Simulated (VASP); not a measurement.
# KTe6Br (P6/mmm) in VASP: notebook

The runs below take KTe6Br through relaxation of cell and atoms, with PBE.

Program: VASP 6.6.1. These are calculated values, not measurements. Logs are shortened: lines on timing, memory, paths and dates and some standing lists are left out, and cuts for length are marked.

**1. The cell of the first run**

The structure is hexagonal, space group P6/mmm (No. 191). The conventional cell has a = 5.989 Å, b = 5.989 Å, c = 9.293 Å, α = 90.00°, β = 90.00°, γ = 120.00°. Within 4.4 Å of K (site symmetry 6/mmm) lie 12 Te at 3.36 Å. Within 3.9 Å of Te (site symmetry 2mm) lie 5 Te at 2.99 to 3.05 Å and 2 K at 3.36 Å. Br (site symmetry 6/mmm) has 12 Te at 4.33 Å and 2 K at 4.65 Å within 5.7 Å.

The cell was generated, and may not be a known phase.

**2. Relaxation of cell and atoms, PBE**

Input file INCAR:

```
SYSTEM = KTe6Br
PREC     = Accurate       ! precision mode
ENCUT    = 600            ! plane-wave cutoff, eV
EDIFF    = 1E-6           ! SCF threshold, eV
ISMEAR   = 0              ! smearing method
SIGMA    = 0.1            ! smearing width, eV
LREAL    = .FALSE.        ! projectors in reciprocal space
LASPH    = .TRUE.         ! aspherical terms in the spheres
NELM     = 60             ! most SCF steps
ALGO     = Normal         ! electronic algorithm
ISIF     = 3              ! what is computed and relaxed
LWAVE    = .FALSE.        ! write WAVECAR
LCHARG   = .FALSE.        ! write CHGCAR
GGA      = PE             ! functional
IBRION   = 2              ! ionic algorithm
NSW      = 90             ! ionic steps
EDIFFG   = -0.04          ! ionic threshold
```

Input file KPOINTS:

```
regular mesh
0
G
  3 3 2
  0 0 0
```

Input file POSCAR:

```
KTe6Br
1.0
    5.9892469500      0.0000000000      0.0000000000
   -2.9946234700      5.1868400000      0.0000000000
    0.0000000000      0.0000000000      9.2928366300
K Te Br
1 6 1
Direct
    0.0000000000      0.0000000000      0.5000000000
    0.5000000000      0.0000000000      0.6639013900
    0.0000000000      0.5000000000      0.6639013900
    0.5000000000      0.5000000000      0.6639013900
    0.0000000000      0.5000000000      0.3360986100
    0.5000000000      0.0000000000      0.3360986100
    0.5000000000      0.5000000000      0.3360986100
    0.0000000000      0.0000000000      0.0000000000
```

Potentials or basis: VASP PAW PBE potentials, release 64 (K_sv, Te, Br).

Started as:

```sh
$ cat potpaw_PBE.64/K_sv/POTCAR potpaw_PBE.64/Te/POTCAR potpaw_PBE.64/Br/POTCAR > POTCAR
$ mpirun -np 1 vasp_std > vasp.out
```

OUTCAR:

```text
SYSTEM = KTe6Br
   PREC = Accurate
   ENCUT = 600
   EDIFF = 1E-6
   ISMEAR = 0
   LREAL = .FALSE.
   LASPH = .TRUE.
   NELM = 60
   ISIF = 3
   GGA = PE
   IBRION = 2
   NSW = 90
   EDIFFG = -0.04

 ion  position               nearest neighbor table
   1  0.000  0.000  0.500-   3 3.36   5 3.36   3 3.36   5 3.36   4 3.36   7 3.36   4 3.36   7 3.36
                             2 3.36   6 3.36   6 3.36   2 3.36
   2  0.500  0.000  0.664-   4 2.99   4 2.99   3 2.99   3 2.99   6 3.05   1 3.36   1 3.36
   3  0.000  0.500  0.664-   2 2.99   2 2.99   4 2.99   4 2.99   5 3.05   1 3.36   1 3.36
   4  0.500  0.500  0.664-   2 2.99   2 2.99   3 2.99   3 2.99   7 3.05   1 3.36   1 3.36
   5  0.000  0.500  0.336-   6 2.99   6 2.99   7 2.99   7 2.99   3 3.05   1 3.36   1 3.36
   6  0.500  0.000  0.336-   7 2.99   7 2.99   5 2.99   5 2.99   2 3.05   1 3.36   1 3.36
   7  0.500  0.500  0.336-   6 2.99   6 2.99   5 2.99   5 2.99   4 3.05   1 3.36   1 3.36
   8  0.000  0.000  0.000-

  LATTYP: Found a hexagonal cell.
 ALAT       =     5.9892469500
 C/A-ratio  =     1.5515868201

  Lattice vectors:

 A1 = (   5.9892469500,   0.0000000000,   0.0000000000)
 A2 = (  -2.9946234700,   5.1868400000,   0.0000000000)
 A3 = (   0.0000000000,   0.0000000000,   9.2928366300)

Analysis of symmetry for initial positions (statically):
=====================================================================
 Subroutine PRICEL returns:
 Original cell was already a primitive cell.

 Routine SETGRP: Setting up the symmetry group for a
 hexagonal supercell.

 Subroutine GETGRP returns: Found 24 space group operations
 (whereof 24 operations were pure point group operations)
 out of a pool of 24 trial point group operations.

The static configuration has the point symmetry D_6h.

Analysis of symmetry for dynamics (positions and initial velocities):
=====================================================================
 Subroutine PRICEL returns:
 Original cell was already a primitive cell.

 Routine SETGRP: Setting up the symmetry group for a
 hexagonal supercell.

 Subroutine GETGRP returns: Found 24 space group operations
 (whereof 24 operations were pure point group operations)
 out of a pool of 24 trial point group operations.

The dynamic configuration has the point symmetry D_6h.

 Subroutine INISYM returns: Found 24 space group operations
 (whereof 24 operations are pure point group operations),
 and found     1 'primitive' translations

----------------------------------------------------------------------------------------

                                     Primitive cell

  volume of cell :     288.6844

  direct lattice vectors                    reciprocal lattice vectors
     5.989246950  0.000000000  0.000000000     0.166965899  0.096397807  0.000000000
    -2.994623470  5.186840000  0.000000000     0.000000000  0.192795614  0.000000000
     0.000000000  0.000000000  9.292836630     0.000000000  0.000000000  0.107609769

  length of vectors
     5.989246950  5.989246940  9.292836630     0.192795613  0.192795614  0.107609769

  position of ions in fractional coordinates (direct lattice)
     0.000000000  0.000000000  0.500000000
     0.500000000  0.000000000  0.663901390
     1.000000000  0.500000000  0.663901390
     0.500000000  0.500000000  0.663901390
     1.000000000  0.500000000  0.336098610
     0.500000000  0.000000000  0.336098610
     0.500000000  0.500000000  0.336098610
     0.000000000  0.000000000  0.000000000

  ion indices of the primitive-cell ions
   primitive index   ion index
                 1           1
                 2           2
                 3           3
                 4           4
                 5           5
                 6           6
                 7           7
                 8           8

----------------------------------------------------------------------------------------

 KPOINTS: regular mesh

Automatic generation of k-mesh.
 Grid dimensions read from file:
 generate k-points for:    3    3    2

 Generating k-lattice:

  Cartesian coordinates                     Fractional coordinates (reciprocal lattice)
     0.055655300  0.032132602  0.000000000     0.333333333 -0.000000000  0.000000000
     0.000000000  0.064265205  0.000000000     0.000000000  0.333333333  0.000000000
     0.000000000  0.000000000  0.053804884     0.000000000  0.000000000  0.500000000

  Length of vectors
     0.064265204  0.064265205  0.053804884

  Shift w.r.t. Gamma in fractional coordinates (k-lattice)
     0.000000000  0.000000000  0.000000000

 Subroutine IBZKPT returns following result:
 ===========================================

 Found      6 irreducible k-points:

 Following reciprocal coordinates:
            Coordinates               Weight
  0.000000  0.000000  0.000000      1.000000
  0.333333  0.000000  0.000000      6.000000
  0.333333  0.333333  0.000000      2.000000
  0.000000  0.000000  0.500000      1.000000
  0.333333  0.000000  0.500000      6.000000
  0.333333  0.333333  0.500000      2.000000
   k-points           NKPTS =      6   k-points in BZ     NKDIM =      6   number of bands    NBANDS=     31
   number of dos      NEDOS =    301   number of ions     NIONS =      8
   total plane-waves  NPLWV = 184320
   dimension x,y,z NGX =    48 NGY =   48 NGZ =   80
   dimension x,y,z NGXF=    96 NGYF=   96 NGZF=  160
   ions per type =               1   6   1
   NGX,Y,Z   is equivalent  to a cutoff of  13.32, 13.32, 14.31 a.u.
   NGXF,Y,Z  is equivalent  to a cutoff of  26.65, 26.65, 28.62 a.u.
 SYSTEM =  KTe6Br
   PREC   = accura    normal or accurate (medium, high low for compatibility)
   ISTART =      0    job   : 0-new  1-cont  2-samecut
   ICHARG =      2    charge: 1-file 2-atom 10-const
   ISPIN  =      1    spin polarized calculation?
   LNONCOLLINEAR =      F non collinear calculations
   LSORBIT =      F    spin-orbit coupling
   LASPH  =      T    aspherical Exc in radial PAW
   ENCUT  =  600.0 eV  44.10 Ry    6.64 a.u.  11.96 11.96 18.56*2*pi/ulx,y,z
   NELM   =     60;   NELMIN=  2; NELMDL= -5     # of ELM steps
   EDIFF  = 0.1E-05   stopping-criterion for ELM
   LREAL  =      F    real-space projection
   EDIFFG = -.4E-01   stopping-criterion for IOM
   NSW    =     90    number of steps for IOM
   IBRION =      2    ionic relax: 0-MD 1-quasi-New 2-CG
   NFREE  =      1    steps in history (QN), initial steepest desc. (CG)
   ISIF   =      3    stress and relaxation
   ISYM   =      2    0-nonsym 1-usesym 2-fastsym
   POTIM  = 0.5000    time-step for ionic-motion
   TEBEG  =    0.0;   TEEND  =   0.0 temperature during run
   PSTRESS=    0.0 pullay stress
   NELECT =      52.0000    total number of electrons
   NUPDOWN=      -1.0000    fix difference up-down
   EMIN   =  10.00;   EMAX   =-10.00  energy-range for DOS
   EFERMI =   0.00;   METHOD = LEGACY
   ISMEAR =     0;   SIGMA  =   0.10  broadening in eV -4-tet -1-fermi 0-gaus
   EFERMI_NEDOS =   21; number of points for ismear=-14 and -15
   IALGO  =     38    algorithm
   IMIX   =      4    mixing-type and parameters
     AMIX     =   0.40;   BMIX     =  1.00
     AMIX_MAG =   1.60;   BMIX_MAG =  1.00
  volume/ion in A,a.u.               =      36.09       243.52
  Fermi-wavevector in a.u.,A,eV,Ry     =   0.924559  1.747164 11.630397  0.854810
  Thomas-Fermi vector in A             =   2.050318
   LORBIT       =      0    0 simple, 1 ext, 2 COOP (PROOUT), +10 PAW based schemes
   GGA     = PE    functional components
   LHFCALC =     F    Hartree Fock is set to
   AEXX    =    0.0000 exact exchange contribution
   IVDW    =     0    specifies the selected vdW correction
   LEPSILON=     F    determine dielectric tensor
   LRPA    =     F    only Hartree local field effects (RPA)
 conjugate gradient relaxation of ions
 non-spin polarized calculation
 Gauss-broadening in eV      SIGMA  =   0.10
  energy-cutoff  :      600.00
  volume of cell :      288.68
 maximum number of plane-waves:      9672
 NGX is ok and might be reduce to    48
   NGX = 23   NGY = 23   NGZ = 37

--------------------------------------- Ionic step        1  -------------------------------------------

 number of electron      52.0000001 magnetization

 Free energy of the ion-electron system (eV)
  ---------------------------------------------------
  ext. energy  EPLUGINS =         0.00000000
  ---------------------------------------------------
  free energy    TOTEN  =       -20.24429361 eV

  energy without entropy =      -20.24046645  energy(sigma->0) =      -20.24238003

------------------------ aborting loop because EDIFF is reached ----------------------------------------

  FORCE on cell =-STRESS in cart. coord.  units (eV):
  Direction    XX          YY          ZZ          XY          YZ          ZX
  --------------------------------------------------------------------------------------
  -------------------------------------------------------------------------------------
  Total       17.3475534     17.3475534     -1.7620866      0.0000000      0.0000000     -0.0000000
  in kB       96.2776413     96.2776410     -9.7794504      0.0000001      0.0000000     -0.0000000
  external PRESSURE =      60.9252773 kB  Pullay stress =       0.0000000 kB
[... 107 lines left out ...]
  FREE ENERGIE OF THE ION-ELECTRON SYSTEM (eV)
  ---------------------------------------------------
  free  energy   TOTEN  =       -21.5752110944 eV

  energy  without entropy=      -21.5256069355  energy(sigma->0) =      -21.55040901

[... ionic steps 4 to 29 ...]

--------------------------------------- Ionic step       30  -------------------------------------------

 number of electron      52.0000001 magnetization

------------------------ aborting loop because EDIFF is reached ----------------------------------------

  FORCE on cell =-STRESS in cart. coord.  units (eV):
  Direction    XX          YY          ZZ          XY          YZ          ZX
  --------------------------------------------------------------------------------------
  -------------------------------------------------------------------------------------
  Total       -0.2678603     -0.2678603      0.6537658     -0.0000000      0.0000000      0.0000000
  in kB       -1.2990343     -1.2990343      3.1705492     -0.0000000      0.0000000      0.0000000
  external PRESSURE =       0.1908269 kB  Pullay stress =       0.0000000 kB
[... 69 lines left out ...]
  energy  without entropy=      -22.7625783413  energy(sigma->0) =      -22.76329312

--------------------------------------- Ionic step       32  -------------------------------------------

 number of electron      51.9999999 magnetization

 Free energy of the ion-electron system (eV)
  ---------------------------------------------------
  ext. energy  EPLUGINS =         0.00000000
  ---------------------------------------------------
  free energy    TOTEN  =       -22.76410392 eV

  energy without entropy =      -22.76290310  energy(sigma->0) =      -22.76350351

 E-fermi :   2.6941     XC(G=0):  -7.8187

 val. band max:        2.5190963837   @ k =   0.0000   0.0000   0.5000
 cond. band min:       2.8828719767   @ k =   0.3333   0.3333   0.0000
 fundamental gap:      0.3637755930
 Fermi energy:         2.6941100523

 k-point     1 :       0.0000    0.0000    0.0000
  band No.  band energies     occupation
      1     -27.3946      2.00000
      2     -10.9307      2.00000
      3     -10.9307      2.00000
      4     -10.8175      2.00000
      5     -10.3842      2.00000
      6     -10.1859      2.00000
[... 228 lines left out ...]
  FREE ENERGIE OF THE ION-ELECTRON SYSTEM (eV)
  ---------------------------------------------------
  free  energy   TOTEN  =       -22.7641039237 eV

  energy  without entropy=      -22.7629030995  energy(sigma->0) =      -22.76350351

 reached required accuracy - stopping structural energy minimisation
```

Run time: 45 min. Hardware: 1 thread of Oxide Virtual Turin-like, shared host; peak memory 0.49 GiB.

Results:

- Free energy: -22.7641 eV
- Relaxed volume: 41.27 Å³/atom
- Relaxed cell: a = 7.356 Å, b = 7.356 Å, c = 7.045 Å, α = 90.00°, β = 90.00°, γ = 120.00°
- Space group after relaxing (to 0.1 Å): P6/mmm (No. 191)
- Energy gained by relaxing: 315.0 meV/atom
- Ionic steps: 32
- Pressure after relaxing: -0.1 GPa
- Largest force after relaxing: 0.009 eV/Å
- Band gap on the k mesh: 0.36 eV (least direct gap 0.62 eV)

Forces on the atoms (eV/Å):
```
K    0.000  0.000  0.000
Te   0.000  0.000  0.009
Te   0.000  0.000  0.009
Te   0.000  0.000  0.009
Te   0.000  0.000 -0.009
Te   0.000  0.000 -0.009
Te   0.000  0.000 -0.009
Br   0.000  0.000  0.000
```

Step by step:
```tsv
step	energy change (eV)	largest force (eV/Å)	pressure (GPa)	volume (Å³)
1	0.0000	0.2496	6.09	288.68
2	-1.3284	0.6020	-1.63	348.50
3	-1.3309	0.5105	-1.28	342.88
4	-1.7723	0.2543	-0.14	333.71
5	-1.8769	1.1453	2.28	322.39
6	-1.9648	0.0880	0.87	328.28
7	-1.9505	0.8947	1.73	324.35
8	-1.9821	0.3881	1.19	326.67
9	-2.0902	0.2762	0.79	337.32
10	-1.8851	2.7109	1.86	365.46
11	-2.2263	0.2174	0.72	344.62
12	-2.2960	1.0941	0.97	355.49
13	-2.3157	0.5940	0.80	351.42
14	-2.3177	0.7337	0.84	352.67
15	-2.1747	1.0110	-1.98	379.02
16	-2.3739	0.0275	-0.28	361.23
17	-2.3984	0.1241	-0.33	361.62
18	-2.4113	0.2722	-0.36	361.96
19	-2.4276	0.1516	-0.49	359.99
20	-2.4562	0.1696	-0.84	354.03
21	-2.4597	0.2892	-0.97	351.62
22	-2.4687	0.2664	-0.91	349.52
23	-2.4909	0.1899	-0.73	343.24
24	-2.5038	0.0043	-0.26	330.72
25	-2.5055	0.0548	-0.41	334.38
26	-2.5055	0.0494	-0.39	333.98
27	-2.5083	0.0310	-0.35	333.57
28	-2.5147	0.0229	-0.21	332.33
29	-2.5182	0.1357	0.09	329.82
30	-2.5185	0.1114	0.02	330.37
31	-2.5197	0.0179	-0.09	330.07
32	-2.5198	0.0093	-0.07	330.14
```

Final structure:
```cif
data_structure
_symmetry_space_group_name_H-M 'P 1'
_symmetry_Int_Tables_number 1
_cell_length_a 7.3561
_cell_length_b 7.3561
_cell_length_c 7.0448
_cell_angle_alpha 90.000
_cell_angle_beta 90.000
_cell_angle_gamma 120.000
_cell_volume 330.14
loop_
_atom_site_label
_atom_site_type_symbol
_atom_site_fract_x
_atom_site_fract_y
_atom_site_fract_z
_atom_site_occupancy
K1 K 0.00000 0.00000 0.50000 1
Te1 Te 0.50000 0.00000 0.68290 1
Te2 Te 0.00000 0.50000 0.68290 1
Te3 Te 0.50000 0.50000 0.68290 1
Te4 Te 0.00000 0.50000 0.31710 1
Te5 Te 0.50000 0.00000 0.31710 1
Te6 Te 0.50000 0.50000 0.31710 1
Br1 Br 0.00000 0.00000 0.00000 1
```

Levels at points of the mesh, in eV from the valence-band top:
```csv
k point,band 24,band 25,band 26,band 27,band 28,band 29
"(0.00, 0.00, 0.00)",-0.79,0.00,0.00,1.39,2.04,2.04
"(0.00, 0.00, 0.50)",-0.37,0.00,0.00,0.78,1.29,1.99
```

Caveat: a cell axis changed by over 15 % at a fixed basis, so the end point is rough; spin-orbit coupling is left out, which moves the levels of the heavy elements.

**3. Relaxation of cell and atoms, PBE**

This run uses another cell than the first one, of 31.07 Å³/atom.

Input file INCAR:

```
PREC     = Accurate       # precision mode
ENCUT    = 600            # plane-wave cutoff, eV
EDIFF    = 1E-6           # SCF threshold, eV
ISMEAR   = 0              # smearing method
SIGMA    = 0.1            # smearing width, eV
LREAL    = False          # projectors in reciprocal space
LASPH    = True           # aspherical terms in the spheres
NELM     = 60             # most SCF steps
ALGO     = Normal         # electronic algorithm
ISIF     = 3              # what is computed and relaxed
LWAVE    = False          # write WAVECAR
LCHARG   = False          # write CHGCAR
GGA      = PE             # functional
IBRION   = 2              # ionic algorithm
NSW      = 90             # ionic steps
EDIFFG   = -0.04          # ionic threshold
```

Input file KPOINTS:

```
Automatic mesh
0
Gamma
  3 3 4
```

Input file POSCAR:

```
KTe6Br
1.0
    6.6423065342      0.0000000000      0.0000000000
   -3.3211532671      5.7524061983      0.0000000000
    0.0000000000      0.0000000000      6.5046731422
K Te Br
1 6 1
Direct
    0.0000000000      0.0000000000      0.5000000000
    0.5000000000      0.0000000000      0.7225723864
    0.0000000000      0.5000000000      0.7225723864
    0.5000000000      0.5000000000      0.7225723864
    0.0000000000      0.5000000000      0.2774276136
    0.5000000000      0.0000000000      0.2774276136
    0.5000000000      0.5000000000      0.2774276136
    0.0000000000      0.0000000000      0.0000000000
```

Potentials or basis: VASP PAW PBE potentials, release 64 (K_sv, Te, Br).

Started as:

```sh
$ cat potpaw_PBE.64/K_sv/POTCAR potpaw_PBE.64/Te/POTCAR potpaw_PBE.64/Br/POTCAR > POTCAR
$ mpirun -np 1 vasp_std > vasp.out
```

Wall time 29 min (1 thread of Oxide Virtual Turin-like, shared host); peak memory 0.45 GiB.

It converged, with:

| Item | Value |
| --- | --- |
| Free energy | -23.0702 eV |
| Relaxed volume | 30.93 Å³/atom |
| Relaxed cell | a = 6.823 Å, b = 6.823 Å, c = 6.137 Å, α = 90.00°, β = 90.00°, γ = 120.00° |
| Space group after relaxing (to 0.1 Å) | P6/mmm (No. 191) |
| Energy gained by relaxing | 35.8 meV/atom |
| Ionic steps | 15 |
| Pressure after relaxing | 0.0 GPa |
| Largest force after relaxing | 0.004 eV/Å |
| Band gap on the k mesh | zero (bands 26 and 27 overlap by 2.12 eV) |

Forces in eV/Å, atoms in the order of the input:
```
K    0.000  0.000  0.000
Te   0.000  0.000  0.004
Te   0.000  0.000  0.004
Te   0.000  0.000  0.004
Te   0.000  0.000 -0.004
Te   0.000  0.000 -0.004
Te   0.000  0.000 -0.004
Br   0.000  0.000  0.000
```

Stress tensor (GPa, compression positive):
```
 0.02  0.00  0.00
 0.00  0.02  0.00
 0.00  0.00 -0.09
```

The path:
| step | energy change (eV) | largest force (eV/Å) | pressure (GPa) | volume (Å³) |
| --- | --- | --- | --- | --- |
| 1 | 0.0000 | 0.0927 | 0.38 | 248.54 |
| 2 | -0.1341 | 0.1720 | 0.48 | 251.04 |
| 3 | -0.1461 | 0.3207 | 0.62 | 251.95 |
| 4 | -0.1706 | 0.1799 | -0.42 | 257.62 |
| 5 | -0.1706 | 0.1757 | -0.45 | 257.81 |
| 6 | -0.1899 | 0.1615 | -0.41 | 255.97 |
| 7 | -0.2403 | 0.1857 | -0.06 | 250.50 |
| 8 | -0.2190 | 0.0603 | 1.72 | 239.73 |
| 9 | -0.2622 | 0.1980 | 0.33 | 247.18 |
| 10 | -0.2623 | 0.0916 | 0.98 | 243.13 |
| 11 | -0.2678 | 0.1565 | 0.61 | 245.22 |
| 12 | -0.2776 | 0.0892 | 0.51 | 245.20 |
| 13 | -0.2835 | 0.0111 | 0.38 | 245.18 |
| 14 | -0.2854 | 0.0042 | 0.21 | 246.10 |
| 15 | -0.2862 | 0.0040 | -0.02 | 247.42 |

Final structure:
```
CELL_PARAMETERS angstrom
6.82325 0.00000 0.00000
-3.41162 5.90910 0.00000
0.00000 0.00000 6.13659
ATOMIC_POSITIONS crystal
K 0.00000 0.00000 0.50000
Te 0.50000 0.00000 0.74326
Te 0.00000 0.50000 0.74326
Te 0.50000 0.50000 0.74326
Te 0.00000 0.50000 0.25674
Te 0.50000 0.00000 0.25674
Te 0.50000 0.50000 0.25674
Br 0.00000 0.00000 0.00000
```

Levels at points of the mesh, in eV from the Fermi level:
| k point | band 22 | band 23 | band 24 | band 25 | band 26 | band 27 | band 28 | band 29 | band 30 | band 31 |
| --- | --- | --- | --- | --- | --- | --- | --- | --- | --- | --- |
| (0.00, 0.00, 0.00) | -1.31 | -1.31 | -0.02 | 1.03 | 1.03 | 1.79 | 2.56 | 2.56 | 2.58 | 2.78 |
| (0.00, 0.00, 0.50) | -0.96 | -0.70 | -0.70 | -0.33 | -0.33 | 0.57 | 0.92 | 1.49 | 1.49 | 1.93 |

Caveat: the k points lie up to 0.35 Å⁻¹ apart in the final cell, too coarse for converged energies and pressures of a metal; the highest band isn't always empty, so the run may have too few bands; spin-orbit coupling is left out, which moves the levels of the heavy elements.

The gap in the log of VASP goes by the Fermi energy; the results here count the filled bands.

A closer look at the VASP input:

There is a warning in the output of one of the VASP runs behind these results (KTe6Br, PBE, 3×3×4 mesh):

```
Your highest band is occupied at some k-points! Unless you are
performing a calculation for an insulator or semiconductor, without
unoccupied bands, you have included TOO FEW BANDS!! Please increase
the parameter NBANDS in file INCAR to ensure that the highest band
is unoccupied at all k-points. It is always recommended to include
a few unoccupied bands to accelerate the convergence of
molecular-dynamics runs (even for insulators or semiconductors),
since the presence of unoccupied bands improves wavefunction
prediction and helps to suppress 'band-crossings'.
```

With 31 bands the highest one wasn't always empty. A run without an empty band can't tell whether further states should be occupied, and if they should, its results are off.

So the calculation was run again with this line in the INCAR, all else as before:

```
NBANDS = 44
```

The warning no longer appears.

|  | first run | second run |
| --- | --- | --- |
| energy per atom, σ → 0 (eV) | -2.8827 | -2.8827 |
| relaxed volume per atom (Å³) | 30.93 | 30.90 |
| relaxed length of the first cell vector (Å) | 6.823 | 6.822 |
| relaxed length of the third cell vector (Å) | 6.137 | 6.133 |

Here the values hardly move, which could only be known by checking.

Both runs used VASP 6.6.1, the later one in a build with local bug fixes. The second took 10 min on one core of an Intel Xeon 6975P-C, on a shared host.
